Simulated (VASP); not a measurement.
# BaTe (Pm-3m) in VASP: G0W0 quasiparticle levels with PBE

Aim: the G0W0 quasiparticle levels of BaTe with PBE.

All numbers are computed with VASP 6.6.1; they aren't measurements. Logs are shortened: lines on timing, memory, paths and dates and some standing lists are left out, and cuts for length are marked.

**1. The structure**

Symmetry: Pm-3m, No. 221, cubic system. The conventional cell has a = 4.262 Å, b = 4.262 Å, c = 4.262 Å, α = 90.00°, β = 90.00°, γ = 90.00°. Ba (site symmetry m-3m) is surrounded by 8 Te at 3.69 Å. Around Te (site symmetry m-3m) lie 8 Ba at 3.69 Å.

The cell comes from a database or a generator and needn't be the stable form of this composition.

**2. G0W0 quasiparticle levels, PBE**

File POSCAR:

```
BaTe
1.0
    4.2624660000      0.0000000000      0.0000000000
    0.0000000000      4.2624660000      0.0000000000
    0.0000000000      0.0000000000      4.2624660000
Ba Te
1 1
Direct
    0.0000000000      0.0000000000      0.0000000000
    0.5000000000      0.5000000000      0.5000000000
```

File INCAR.step1:

```
ALGO = Normal ; EDIFF = 1E-8
ENCUT = 450 ; GGA = PE
ISMEAR = 0 ; LASPH = T
LCHARG = F ; LREAL = F
LWAVE = T ; NELM = 100
PREC = Accurate ; SIGMA = 0.01
```

File INCAR.step2:

```
ALGO = Exact ; EDIFF = 1E-8
ENCUT = 450 ; GGA = PE
ISMEAR = 0 ; ISTART = 1
LASPH = T ; LCHARG = F
LOPTICS = T ; LREAL = F
LWAVE = T ; NBANDS = 210
NELM = 1 ; PREC = Accurate
SIGMA = 0.01
```

File INCAR.step3:

```
ALGO = EVGW0 ; EDIFF = 1E-8
ENCUT = 450 ; ENCUTGW = 110
GGA = PE ; ISMEAR = 0
ISTART = 1 ; LASPH = T
LCHARG = F ; LREAL = F
LWAVE = F ; NBANDS = 210
NBANDSGW = 16 ; NELMGW = 1
NOMEGA = 50 ; PREC = Accurate
PRECFOCK = Fast ; SIGMA = 0.01
```

File KPOINTS:

```
k-points
0
Gamma
  4 4 4
```

Potentials or basis: VASP PAW PBE potentials, release 64 (Ba_sv_GW, Te_GW).

The run is started by

```sh
> cat potpaw_PBE.64/Ba_sv_GW/POTCAR potpaw_PBE.64/Te_GW/POTCAR > POTCAR
> cp INCAR.step1 INCAR
> mpirun -np 1 vasp_std > vasp.out
> cp INCAR.step2 INCAR
> mpirun -np 1 vasp_std > vasp.out
> cp INCAR.step3 INCAR
> mpirun -np 1 vasp_std > vasp.out
```

OUTCAR:

```text
EDIFF = 1E-8
   ENCUT = 450
   ENCUTGW = 110
   GGA = PE
   ISMEAR = 0
   ISTART = 1
   LASPH = T
   LREAL = F
   NELMGW = 1
   PREC = Accurate
   PRECFOCK = Fast

 ion  position               nearest neighbor table
   1  0.000  0.000  0.000-
   2  0.500  0.500  0.500-

  LATTYP: Found a simple cubic cell.
 ALAT       =     4.2624660000

  Lattice vectors:

 A1 = (   4.2624660000,   0.0000000000,   0.0000000000)
 A2 = (   0.0000000000,   4.2624660000,   0.0000000000)
 A3 = (   0.0000000000,   0.0000000000,   4.2624660000)

Analysis of symmetry for initial positions (statically):
=====================================================================
 Subroutine PRICEL returns:
 Original cell was already a primitive cell.

 Routine SETGRP: Setting up the symmetry group for a
 simple cubic supercell.

 Subroutine GETGRP returns: Found 48 space group operations
 (whereof 48 operations were pure point group operations)
 out of a pool of 48 trial point group operations.

The static configuration has the point symmetry O_h .

Analysis of symmetry for dynamics (positions and initial velocities):
=====================================================================
 Subroutine PRICEL returns:
 Original cell was already a primitive cell.

 Routine SETGRP: Setting up the symmetry group for a
 simple cubic supercell.

 Subroutine GETGRP returns: Found 48 space group operations
 (whereof 48 operations were pure point group operations)
 out of a pool of 48 trial point group operations.

The dynamic configuration has the point symmetry O_h .

 Subroutine INISYM returns: Found 48 space group operations
 (whereof 48 operations are pure point group operations),
 and found     1 'primitive' translations

----------------------------------------------------------------------------------------

                                     Primitive cell

  volume of cell :      77.4431

  direct lattice vectors                    reciprocal lattice vectors
[... 46 lines left out ...]
  0.500000  0.000000  0.000000      3.000000
  0.250000  0.250000  0.000000     12.000000
  0.500000  0.250000  0.000000     12.000000
  0.500000  0.500000  0.000000      3.000000
  0.250000  0.250000  0.250000      8.000000
  0.500000  0.250000  0.250000     12.000000
  0.500000  0.500000  0.250000      6.000000
  0.500000  0.500000  0.500000      1.000000
   k-points           NKPTS =     10   k-points in BZ     NKDIM =     64   number of bands    NBANDS=    210
   number of dos      NEDOS =    301   number of ions     NIONS =      2
   total plane-waves  NPLWV =  27000
   dimension x,y,z NGX =    30 NGY =   30 NGZ =   30
   dimension x,y,z NGXF=    60 NGYF=   60 NGZF=   60
   ions per type =               1   1
   NGX,Y,Z   is equivalent  to a cutoff of  11.70, 11.70, 11.70 a.u.
   NGXF,Y,Z  is equivalent  to a cutoff of  23.40, 23.40, 23.40 a.u.
 SYSTEM =  unknown system
   PREC   = accura    normal or accurate (medium, high low for compatibility)
   ISTART =      1    job   : 0-new  1-cont  2-samecut
   ICHARG =      0    charge: 1-file 2-atom 10-const
   ISPIN  =      1    spin polarized calculation?
   LNONCOLLINEAR =      F non collinear calculations
   LSORBIT =      F    spin-orbit coupling
   LASPH  =      T    aspherical Exc in radial PAW
   ENCUT  =  450.0 eV  33.07 Ry    5.75 a.u.   7.37  7.37  7.37*2*pi/ulx,y,z
   NELM   =     60;   NELMIN=  2; NELMDL=  0     # of ELM steps
   EDIFF  = 0.1E-07   stopping-criterion for ELM
   LREAL  =      F    real-space projection
   EDIFFG = 0.1E-06   stopping-criterion for IOM
   NSW    =      0    number of steps for IOM
   IBRION =     -1    ionic relax: 0-MD 1-quasi-New 2-CG
   NFREE  =      0    steps in history (QN), initial steepest desc. (CG)
   ISIF   =      0    stress and relaxation
   ISYM   =      3    0-nonsym 1-usesym 2-fastsym
   POTIM  = 0.5000    time-step for ionic-motion
   TEBEG  =    0.0;   TEEND  =   0.0 temperature during run
   PSTRESS=    0.0 pullay stress
   NELECT =      16.0000    total number of electrons
   NUPDOWN=      -1.0000    fix difference up-down
   EMIN   =  10.00;   EMAX   =-10.00  energy-range for DOS
   EFERMI =   0.00;   METHOD = LEGACY
   ISMEAR =     0;   SIGMA  =   0.01  broadening in eV -4-tet -1-fermi 0-gaus
   EFERMI_NEDOS =   21; number of points for ismear=-14 and -15
   IALGO  =     38    algorithm
   IMIX   =      4    mixing-type and parameters
     AMIX     =   0.40;   BMIX     =  1.00
     AMIX_MAG =   1.60;   BMIX_MAG =  1.00
  volume/ion in A,a.u.               =      38.72       261.31
  Fermi-wavevector in a.u.,A,eV,Ry     =   0.967804  1.828884 12.743813  0.936644
  Thomas-Fermi vector in A             =   2.097720
   LORBIT       =      0    0 simple, 1 ext, 2 COOP (PROOUT), +10 PAW based schemes
   GGA     = PE    functional components
   LHFCALC =     T    Hartree Fock is set to
   PRECFOCK=fast      Normal, Fast or Accurate (Low or Medium for compatibility)
   ENCUT4O =  -1.0   cutoff for four orbital integrals eV
   NKREDX  =     1    reduce k-point grid by
   NKREDY  =     1    reduce k-point grid by
   NKREDZ  =     1    reduce k-point grid by
   AEXX    =    1.0000 exact exchange contribution
   HFSCREEN=    0.0000 screening length (either q_TF or 0.3 A-1)
   HFSCREENC=   0.0000 screening length for correlation (either q_TF or 0.3 A-1)
   ENCUTFOCK=  -1.0 apply spherical cutoff to Coloumb kernel
   IVDW    =     0    specifies the selected vdW correction
   LEPSILON=     F    determine dielectric tensor
   LRPA    =     F    only Hartree local field effects (RPA)
   LRPAFORCE           =     F    calculate RPA forces
   ENCUTGW             = 110.0    cutoff for response function in eV
   ENCUTGWSOFT         =  88.0    soft cutoff for Coulomb kernel in GW response function in eV
   ENCUTLF             =  -1.0    cutoff for local field effects
   NELMGW              =     1    number of iterations in solving QP/BSE equation
   NELMHF              =     1    number of iterations in the inner HF iteration
   NKREDLFX            =     1    NKREDLFY  =   1   NKREDLFZ  =   1
 non-spin polarized calculation
 Gauss-broadening in eV      SIGMA  =   0.01
  energy-cutoff  :      450.00
  volume of cell :       77.44
 maximum number of plane-waves:      1743
 NGX is ok and might be reduce to    30
  NGX = 16; NGY = 16; NGZ = 16
   NGX = 15   NGY = 15   NGZ = 15
 maximum number of plane-waves:       216

 QP shifts <psi_nk| G(iteration)W_0 |psi_nk>: iteration 1
 for sc-GW calculations column KS-energies equals QP-energies in previous step
 and V_xc(KS)=  KS-energies - (<T + V_ion + V_H > + <T+V_H+V_ion>^1  + <V_x>^1)

 k-point   1 :       0.0000    0.0000    0.0000
  band No.  KS-energies  QP-energies   sigma(KS)   V_xc(KS)     V^pw_x(r,r')   Z            occupation Imag(sigma)

      1     -22.9082     -23.3034     -15.8373     -15.1576     -24.3653       0.5814       2.0000       1.1653
      2      -7.9447      -9.0267     -15.4311     -13.8941     -18.9553       0.7040       2.0000       0.3414
      3      -7.9447      -9.0267     -15.4311     -13.8941     -18.9553       0.7040       2.0000       0.3414
      4      -7.9447      -9.0267     -15.4311     -13.8941     -18.9553       0.7040       2.0000       0.3414
      5      -5.1707      -5.7621     -11.8008     -10.9215     -17.0799       0.6726       2.0000       1.1087
      6       4.7816       4.1146     -11.3267     -10.4402     -12.5154       0.7525       2.0000       0.1260
[... 175 lines left out ...]
      2      -8.2117      -9.2845     -15.1549     -13.6191     -18.7319       0.6985       2.0000       0.3434
      3      -8.2117      -9.2845     -15.1549     -13.6191     -18.7319       0.6985       2.0000       0.3434
      4      -8.2117      -9.2845     -15.1549     -13.6191     -18.7319       0.6985       2.0000       0.3434
      5      -4.2482      -4.7845     -12.2344     -11.4626     -17.1041       0.6948       2.0000       0.9658
      6       2.3023       1.5211     -10.4140      -9.3397     -12.3569       0.7271       2.0000       0.2207
[... 8 lines left out ...]
     15      11.5350      12.2528     -10.2099     -11.1858      -4.9835       0.7355       0.0000      -0.4468
     16      11.5350      12.2528     -10.2099     -11.1858      -4.9835       0.7355       0.0000      -0.4468
```

OUTCAR.step1:

```text
EDIFF = 1E-8
   ENCUT = 450
   GGA = PE
   ISMEAR = 0
   LASPH = T
[... 355 lines left out ...]
 -----------------------------------------------------------------------------------
      0.00000      0.00000      0.00000         0.000000      0.000000      0.000000
      2.13123      2.13123      2.13123         0.000000      0.000000      0.000000
 -----------------------------------------------------------------------------------
    total drift:                                0.000000     -0.000000     -0.000000

  FREE ENERGIE OF THE ION-ELECTRON SYSTEM (eV)
  ---------------------------------------------------
  free  energy   TOTEN  =        -9.6574017506 eV

  energy  without entropy=       -9.6574017506  energy(sigma->0) =       -9.65740175
```

It took 5.4 min on 1 thread of Intel Xeon Platinum 8488C (Sapphire Rapids), shared host; peak memory 0.94 GiB.

Results:

```yaml
Band_gap_on_the_k_mesh_mean-field_level: 0.86 eV, indirect (least direct gap 1.06 eV)
Quasiparticle_gap: 1.67 eV
Least_direct_quasiparticle_gap: 1.86 eV
```

Mean-field levels at points of the mesh, in eV from the valence-band top:
```csv
k point,band 5,band 6,band 7,band 8,band 9,band 10,band 11,band 12
"(0.00, 0.00, 0.00)",-10.30,-0.35,-0.35,-0.35,0.86,0.86,2.43,4.61
"(0.50, 0.00, 0.00)",-9.56,-3.31,-0.80,-0.80,1.66,4.36,4.93,4.99
"(0.50, 0.50, 0.00)",-9.75,-1.99,-1.99,0.00,1.06,2.58,2.98,2.98
"(0.50, 0.50, 0.50)",-9.38,-2.83,-2.83,-2.83,4.73,4.73,4.73,6.33
```

Caveat: screening cutoff and mesh are small and nothing is extrapolated, so the quasiparticle values aren't converged; spin-orbit coupling is left out, which moves the levels of the heavy elements. A k mesh can miss the band edges.

Follow-up:

There is a warning in the output of the VASP run above:

```
Automatic setting of frequency mesh for GW failed. Frequency mesh
properly not suitable for determining QP energies. Consider
increasing number of kpoints.
```

The frequency grid, with NOMEGA = 50 and OMEGAMAX left to VASP, is too coarse for a Kohn–Sham gap of 0.86 eV. The warning speaks of k-points, but it appears when OMEGAMAX/NOMEGA is more than about half the Kohn–Sham gap, and a denser frequency grid ends it on the same k mesh.

The run was repeated with these lines in the INCAR, and nothing else changed:

```
NOMEGA = 96
OMEGAMAX = 30
```

The warning no longer appears. A third run, with NOMEGA = 192, tests whether that is enough.

|  | first run | second run | third run |
| --- | --- | --- | --- |
| quasiparticle gap (eV) | 1.67 | 1.64 | 1.61 |
| least direct quasiparticle gap (eV) | 1.86 | 1.83 | 1.80 |

The gap is not yet settled: the two finer grids differ by 0.03 eV. VASP's default broadening (CSHIFT) shrinks with the grid's spacing, so finer grids also sharpen the poles, and the three values, 1.61 to 1.67 eV, show the uncertainty from this source. The k mesh, the bands and the response cutoff are unchanged, so this says nothing about their convergence.

All runs used VASP 6.6.1, the later ones in a build with local bug fixes that don't change this comparison. The second took 6.4 min on one core of an Intel Xeon Platinum 8259CL, on a shared host.
